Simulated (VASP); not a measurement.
# CdSiN2 (P-4m2) in VASP: notebook

The runs below take CdSiN2 through dielectric tensor, with r2SCAN, PBE.

All numbers are computed with VASP 6.6.1; they aren't measurements. Logs are shortened: lines on timing, memory, paths and dates and some standing lists are left out, and cuts for length are marked.

## Step 1: The cell of the first run

It takes space group P-4m2 (No. 115, tetragonal). Conventional cell: a = 3.034 Å, b = 3.034 Å, c = 5.110 Å, α = 90.00°, β = 90.00°, γ = 90.00°. Cd (site symmetry -4m2) has 4 N at 2.23 Å within 2.9 Å. N (site symmetry 2mm) has 2 Si at 1.77 Å and 2 Cd at 2.23 Å within 2.4 Å. Within 2.4 Å of Si (site symmetry -4m2) lie 4 N at 1.77 Å.

## Step 2: Dielectric tensor, r2SCAN

File INCAR:

```
SYSTEM = CdSiN2
  PREC = Accurate
  ENCUT = 520
  EDIFF = 1E-8
  ISMEAR = 0
  SIGMA = 0.01
  LREAL = .FALSE.
  LASPH = .TRUE.
  NELM = 100
  ALGO = Normal
  ISIF = 2
  LWAVE = .FALSE.
  LCHARG = .FALSE.
  METAGGA = R2SCAN
  LMIXTAU = .TRUE.
  LCALCEPS = .TRUE.
```

File KPOINTS:

```
regular mesh
0
G
  8 8 4
  0 0 0
```

File POSCAR:

```
CdSiN2
1.0
    3.0339884445      0.0000000000      0.0000000000
    0.0000000000      3.0339884445      0.0000000000
    0.0000000000      0.0000000000      5.1102333224
Cd N Si
1 2 1
Direct
    0.0000000000      0.0000000000      0.0000000000
    0.0000000000      0.5000000000      0.3197391382
    0.5000000000      0.0000000000      0.6802608618
    0.5000000000      0.5000000000      0.5000000000
```

Potentials or basis: VASP PAW PBE potentials, release 64 (Cd, N, Si).

Command:

```
cat potpaw_PBE.64/Cd/POTCAR potpaw_PBE.64/N/POTCAR potpaw_PBE.64/Si/POTCAR > POTCAR
mpirun -np 1 vasp_std > vasp.out
```

OUTCAR:

```text
SYSTEM = CdSiN2
   PREC = Accurate
   ENCUT = 520
   EDIFF = 1E-8
   ISMEAR = 0
   LREAL = .FALSE.
   LASPH = .TRUE.
   NELM = 100
   ISIF = 2
   METAGGA = R2SCAN

 ion  position               nearest neighbor table
   1  0.000  0.000  0.000-   2 2.23   3 2.23   2 2.23   3 2.23   4 3.34   4 3.34   4 3.34   4 3.34
                             4 3.34   4 3.34   4 3.34   4 3.34
   2  0.000  0.500  0.320-   4 1.77   4 1.77   1 2.23   1 2.23
   3  0.500  0.000  0.680-   4 1.77   4 1.77   1 2.23   1 2.23
   4  0.500  0.500  0.500-   2 1.77   3 1.77   3 1.77   2 1.77   1 3.34   1 3.34   1 3.34   1 3.34
                             1 3.34   1 3.34   1 3.34   1 3.34

  LATTYP: Found a simple tetragonal cell.
 ALAT       =     3.0339884445
 C/A-ratio  =     1.6843285385

  Lattice vectors:

 A1 = (   3.0339884445,   0.0000000000,   0.0000000000)
 A2 = (   0.0000000000,   3.0339884445,   0.0000000000)
 A3 = (   0.0000000000,   0.0000000000,   5.1102333224)

Analysis of symmetry for initial positions (statically):
=====================================================================
 Subroutine PRICEL returns:
 Original cell was already a primitive cell.

 Routine SETGRP: Setting up the symmetry group for a
 simple tetragonal supercell.

 Subroutine GETGRP returns: Found  8 space group operations
 (whereof  8 operations were pure point group operations)
 out of a pool of 16 trial point group operations.

The static configuration has the point symmetry D_2d.

Analysis of symmetry for dynamics (positions and initial velocities):
=====================================================================
 Subroutine PRICEL returns:
 Original cell was already a primitive cell.

 Routine SETGRP: Setting up the symmetry group for a
 simple tetragonal supercell.

 Subroutine GETGRP returns: Found  8 space group operations
 (whereof  8 operations were pure point group operations)
 out of a pool of 16 trial point group operations.

The dynamic configuration has the point symmetry D_2d.

 Subroutine INISYM returns: Found  8 space group operations
 (whereof  8 operations are pure point group operations),
 and found     1 'primitive' translations

----------------------------------------------------------------------------------------

                                     Primitive cell

  volume of cell :      47.0401

  direct lattice vectors                    reciprocal lattice vectors
     3.033988444  0.000000000  0.000000000     0.329599146  0.000000000  0.000000000
     0.000000000  3.033988444  0.000000000     0.000000000  0.329599146  0.000000000
     0.000000000  0.000000000  5.110233322     0.000000000  0.000000000  0.195685781

  length of vectors
     3.033988444  3.033988444  5.110233322     0.329599146  0.329599146  0.195685781

  position of ions in fractional coordinates (direct lattice)
     0.000000000  0.000000000  0.000000000
     0.000000000  0.500000000  0.319739138
     0.500000000  0.000000000  0.680260862
     0.500000000  0.500000000  0.500000000

  ion indices of the primitive-cell ions
   primitive index   ion index
                 1           1
                 2           2
                 3           3
                 4           4

----------------------------------------------------------------------------------------

 KPOINTS: regular mesh

Automatic generation of k-mesh.
 Grid dimensions read from file:
 generate k-points for:    8    8    4

 Generating k-lattice:

  Cartesian coordinates                     Fractional coordinates (reciprocal lattice)
     0.041199893  0.000000000  0.000000000     0.125000000  0.000000000  0.000000000
     0.000000000  0.041199893  0.000000000     0.000000000  0.125000000  0.000000000
     0.000000000  0.000000000  0.048921445     0.000000000  0.000000000  0.250000000

  Length of vectors
     0.041199893  0.041199893  0.048921445

  Shift w.r.t. Gamma in fractional coordinates (k-lattice)
     0.000000000  0.000000000  0.000000000

 Subroutine IBZKPT returns following result:
 ===========================================

 Found     45 irreducible k-points:

 Following reciprocal coordinates:
            Coordinates               Weight
  0.000000  0.000000  0.000000      1.000000
  0.125000  0.000000  0.000000      4.000000
  0.250000  0.000000  0.000000      4.000000
  0.375000  0.000000  0.000000      4.000000
  0.500000  0.000000  0.000000      2.000000
  0.125000  0.125000  0.000000      4.000000
[... 16 lines left out ...]
  0.375000  0.125000  0.250000     16.000000
  0.500000  0.125000  0.250000      8.000000
 [... further k-points ...]
   k-points           NKPTS =     45   k-points in BZ     NKDIM =     45   number of bands    NBANDS=     17
   number of dos      NEDOS =    301   number of ions     NIONS =      4
   total plane-waves  NPLWV =  23040
   dimension x,y,z NGX =    24 NGY =   24 NGZ =   40
   dimension x,y,z NGXF=    48 NGYF=   48 NGZF=   80
   ions per type =               1   2   1
   NGX,Y,Z   is equivalent  to a cutoff of  13.15, 13.15, 13.01 a.u.
   NGXF,Y,Z  is equivalent  to a cutoff of  26.30, 26.30, 26.03 a.u.
 SYSTEM =  CdSiN2
   PREC   = accura    normal or accurate (medium, high low for compatibility)
   ISTART =      0    job   : 0-new  1-cont  2-samecut
   ICHARG =      2    charge: 1-file 2-atom 10-const
   ISPIN  =      1    spin polarized calculation?
   LNONCOLLINEAR =      F non collinear calculations
   LSORBIT =      F    spin-orbit coupling
   LASPH  =      T    aspherical Exc in radial PAW
   ENCUT  =  520.0 eV  38.22 Ry    6.18 a.u.   5.64  5.64  9.50*2*pi/ulx,y,z
   NELM   =    100;   NELMIN=  2; NELMDL= -5     # of ELM steps
   EDIFF  = 0.1E-07   stopping-criterion for ELM
   LREAL  =      F    real-space projection
   EDIFFG = 0.1E-06   stopping-criterion for IOM
   NSW    =      0    number of steps for IOM
   IBRION =     -1    ionic relax: 0-MD 1-quasi-New 2-CG
   NFREE  =      0    steps in history (QN), initial steepest desc. (CG)
   ISIF   =      2    stress and relaxation
   ISYM   =      2    0-nonsym 1-usesym 2-fastsym
   POTIM  = 0.5000    time-step for ionic-motion
   TEBEG  =    0.0;   TEEND  =   0.0 temperature during run
   PSTRESS=    0.0 pullay stress
   NELECT =      26.0000    total number of electrons
   NUPDOWN=      -1.0000    fix difference up-down
   EMIN   =  10.00;   EMAX   =-10.00  energy-range for DOS
   EFERMI =   0.00;   METHOD = LEGACY
   ISMEAR =     0;   SIGMA  =   0.01  broadening in eV -4-tet -1-fermi 0-gaus
   EFERMI_NEDOS =   21; number of points for ismear=-14 and -15
   IALGO  =     38    algorithm
   IMIX   =      4    mixing-type and parameters
     AMIX     =   0.40;   BMIX     =  1.00
     AMIX_MAG =   1.60;   BMIX_MAG =  1.00
  volume/ion in A,a.u.               =      11.76        79.36
  Fermi-wavevector in a.u.,A,eV,Ry     =   1.343517  2.538879 24.559023  1.805037
  Thomas-Fermi vector in A             =   2.471584
   LORBIT       =      0    0 simple, 1 ext, 2 COOP (PROOUT), +10 PAW based schemes
   METAGGA = R2SCAN    functional components
   LHFCALC =     F    Hartree Fock is set to
   AEXX    =    0.0000 exact exchange contribution
   IVDW    =     0    specifies the selected vdW correction
   LEPSILON=     F    determine dielectric tensor
   LRPA    =     F    only Hartree local field effects (RPA)
   LRPA       =     F
 non-spin polarized calculation
 Gauss-broadening in eV      SIGMA  =   0.01
  energy-cutoff  :      520.00
  volume of cell :       47.04
 maximum number of plane-waves:      1288
 NGX is ok and might be reduce to    24
   NGX = 11   NGY = 11   NGZ = 19

 Total electronic dipole moment: p[elc]=(    -0.00000    -0.00000    -0.00000 ) |e| Angst

 Total electronic dipole moment: p[elc]=(     0.01148     0.00000     0.00000 ) |e| Angst

 Total electronic dipole moment: p[elc]=(     0.00000     0.00000    -0.00000 ) |e| Angst

 number of electron      25.9999995 magnetization

 Free energy of the ion-electron system (eV)
  ---------------------------------------------------
  ext. energy  EPLUGINS =         0.00000000
  ---------------------------------------------------
  free energy    TOTEN  =       -49.36247434 eV

  energy without entropy =      -49.36247434  energy(sigma->0) =      -49.36247434

 E-fermi :   5.0839     XC(G=0): -12.0687

 val. band max:        5.0259332418   @ k =   0.0000  -0.5000  -0.5000
 cond. band min:   10000.0000000000   @ k =   0.0000   0.0000   0.0000
 fundamental gap:   9994.9740667582
 Fermi energy:         5.0838735907

 k-point     1 :       0.0000    0.0000    0.0000
  band No.  band energies     occupation
      1     -12.8019      2.00000
      2      -9.8302      2.00000
      3      -3.8108      2.00000
      4      -3.3996      2.00000
      5      -2.8786      2.00000
      6      -2.8781      2.00000
[... 9 lines left out ...]
     16   10000.0000      0.00000
     17   10000.0000      0.00000

 k-point     2 :       0.1250    0.0000    0.0000
  band No.  band energies     occupation
      1     -12.6369      2.00000
      2      -9.8247      2.00000
      3      -3.7479      2.00000
      4      -3.3056      2.00000
      5      -2.9808      2.00000
      6      -2.8623      2.00000
[... 9 lines left out ...]
     16   10000.0000      0.00000
     17   10000.0000      0.00000

 k-point     3 :       0.2500    0.0000    0.0000
  band No.  band energies     occupation
      1     -12.1694      2.00000
      2      -9.8637      2.00000
      3      -3.7243      2.00000
      4      -3.4325      2.00000
      5      -2.9338      2.00000
      6      -2.8275      2.00000
[... 392 lines left out ...]
 k-point    23 :       0.3750    0.1250    0.2500
  band No.  band energies     occupation
      1     -11.3247      2.00000
      2     -10.0574      2.00000
      3      -3.8827      2.00000
      4      -3.4617      2.00000
      5      -3.0412      2.00000
      6      -2.9389      2.00000
[... 9 lines left out ...]
     16   10000.0000      0.00000
     17   10000.0000      0.00000

 k-point    24 :       0.5000    0.1250    0.2500
  band No.  band energies     occupation
      1     -10.8680      2.00000
      2     -10.3027      2.00000
      3      -4.1060      2.00000
      4      -3.5065      2.00000
      5      -3.0882      2.00000
      6      -2.9004      2.00000
[... 9 lines left out ...]
     16   10000.0000      0.00000
     17   10000.0000      0.00000

 [... further k-points ...]

------------------------ aborting loop because EDIFF is reached ----------------------------------------

            Ionic dipole moment: p[ion]=(   -13.65295   -13.65295   -10.22047 ) |e| Angst

 Total electronic dipole moment: p[elc]=(    -0.00000    -0.00000     0.01303 ) |e| Angst

 MACROSCOPIC STATIC DIELECTRIC TENSOR (including local field effects)
 ------------------------------------------------------
           5.415128    -0.000000     0.000000
           0.000000     5.415128     0.000000
           0.000000     0.000000     6.012218
 ------------------------------------------------------

 PIEZOELECTRIC TENSOR (including local field effects) (e Angst)
          XX          YY          ZZ          XY          YZ          ZX
  --------------------------------------------------------------------------------
  x     0.00000     0.00000    -0.00000     0.00000     0.00000     2.79586
  y     0.00000     0.00000     0.00000     0.00000    -2.79585     0.00000
  z     2.72539    -2.72539     0.00000     0.00000     0.00000     0.00000

 PIEZOELECTRIC TENSOR (including local field effects) (C/m^2)
          XX          YY          ZZ          XY          YZ          ZX
  --------------------------------------------------------------------------------
  x     0.00000     0.00000    -0.00000     0.00000     0.00000     0.95226
  y     0.00000     0.00000     0.00000     0.00000    -0.95226     0.00000
  z     0.92826    -0.92826     0.00000     0.00000     0.00000     0.00000

 BORN EFFECTIVE CHARGES (including local field effects) (in |e|, cummulative output)
 ---------------------------------------------------------------------------------
 ion    1
    1     1.87619     0.00000    -0.00000
    2     0.00000     1.87619     0.00000
    3     0.00000     0.00000     2.49637
 ion    2
    1    -3.16562     0.00000    -0.00000
    2     0.00000    -2.20209     0.00000
    3     0.00000     0.00000    -2.60958
 ion    3
    1    -2.20209     0.00000     0.00000
    2     0.00000    -3.16562     0.00000
    3     0.00000     0.00000    -2.60958
 ion    4
    1     3.49152     0.00000     0.00000
    2     0.00000     3.49152     0.00000
    3     0.00000     0.00000     2.72278

  FORCE on cell =-STRESS in cart. coord.  units (eV):
  Direction    XX          YY          ZZ          XY          YZ          ZX
  --------------------------------------------------------------------------------------
  -------------------------------------------------------------------------------------
  Total        0.2235308      0.2235308      0.3840457      0.0000000      0.0000000     -0.0000000
  in kB        7.6134131      7.6134131     13.0805183      0.0000000      0.0000000     -0.0000000
  external PRESSURE =       9.4357815 kB  Pullay stress =       0.0000000 kB

 VOLUME and BASIS-vectors are now :
 -----------------------------------------------------------------------------
  energy-cutoff  :      520.00
  volume of cell :       47.04
      direct lattice vectors                 reciprocal lattice vectors
     3.033988444  0.000000000  0.000000000     0.329599146  0.000000000  0.000000000
     0.000000000  3.033988444  0.000000000     0.000000000  0.329599146  0.000000000
     0.000000000  0.000000000  5.110233322     0.000000000  0.000000000  0.195685781

 POSITION                                       TOTAL-FORCE (eV/Angst)
 -----------------------------------------------------------------------------------
      0.00000      0.00000      0.00000        -0.000000     -0.000000      0.000000
      0.00000      1.51699      1.63394         0.000000     -0.000000      0.116952
      1.51699      0.00000      3.47629        -0.000000     -0.000000     -0.116952
      1.51699      1.51699      2.55512        -0.000000      0.000000      0.000000
 -----------------------------------------------------------------------------------
    total drift:                                0.000000      0.000000      0.000000

  FREE ENERGIE OF THE ION-ELECTRON SYSTEM (eV)
  ---------------------------------------------------
  free  energy   TOTEN  =       -49.3624743420 eV

  energy  without entropy=      -49.3624743420  energy(sigma->0) =      -49.36247434
```

Run time: 19 min. Hardware: 1 thread of Intel Xeon 6975P-C (Granite Rapids), shared host; peak memory 0.42 GiB.

What came out:

* Band gap on the k mesh: 1.55 eV, indirect (least direct gap 1.58 eV)
* Electronic dielectric tensor (diagonal): 5.42, 5.42, 6.01
* Born charges (mean of the diagonal): Cd +2.08; N -2.66; Si +3.24 e

Electronic dielectric tensor:
```
5.42 0.00 0.00
0.00 5.42 0.00
0.00 0.00 6.01
```

Born effective charge tensors (e):
atom 1, Cd
```
1.88 0.00 0.00
0.00 1.88 0.00
0.00 0.00 2.50
```
atom 2, N
```
-3.17  0.00  0.00
 0.00 -2.20  0.00
 0.00  0.00 -2.61
```
atom 3, N
```
-2.20  0.00  0.00
 0.00 -3.17  0.00
 0.00  0.00 -2.61
```
atom 4, Si
```
3.49 0.00 0.00
0.00 3.49 0.00
0.00 0.00 2.72
```

Dipole moments of the cell (e·Å, modulo the quantum; the electronic one includes what the last applied field induces): ionic -13.653, -13.653, -10.220; electronic 0.000, 0.000, 0.013

Caveat: the PAW data sets were made with another functional, which shifts forces and pressure a little. r2SCAN opens gaps a little over a GGA but as a rule still falls short of measured ones.

(Continued in part 2 of 2.)

Where the log of VASP gives a gap of about 10000 eV, its empty bands hold a placeholder energy. The results here don't use that gap.

Checking the settings:

The output of one of the VASP runs behind these results (CdSiN2, r2SCAN, 8×8×4 mesh) holds a warning:

```
One or more components of EFIELD_PEAD are too large for comfort. In
all probability, you are too near to the onset of Zener tunneling.
Possible SOLUTIONS:
) Choose a smaller electric field.
) Use a less dense grid of k-points.
```

The finite field is too strong for this gap and k mesh. Near the onset of Zener tunnelling the polarised state is no longer stable, and the response needn't be linear. A weaker field also needs a tight EDIFF, as the signal shrinks with it.

The run was repeated with this line in the INCAR, and nothing else changed:

```
EFIELD_PEAD = 0.002 0.002 0.002
```

The warning no longer appears.

|  | first run | second run |
| --- | --- | --- |
| electronic dielectric constant, mean of the diagonal | 5.61 | 5.58 |
| largest Born charge in size, mean of the diagonal (e) | 3.24 | 3.25 |

Here the values hardly move, which could only be known by checking.

Both runs used VASP 6.6.1, the later one in a build with local bug fixes. The second took 18 min on one core of an Intel Xeon Platinum 8259CL, on a shared host.
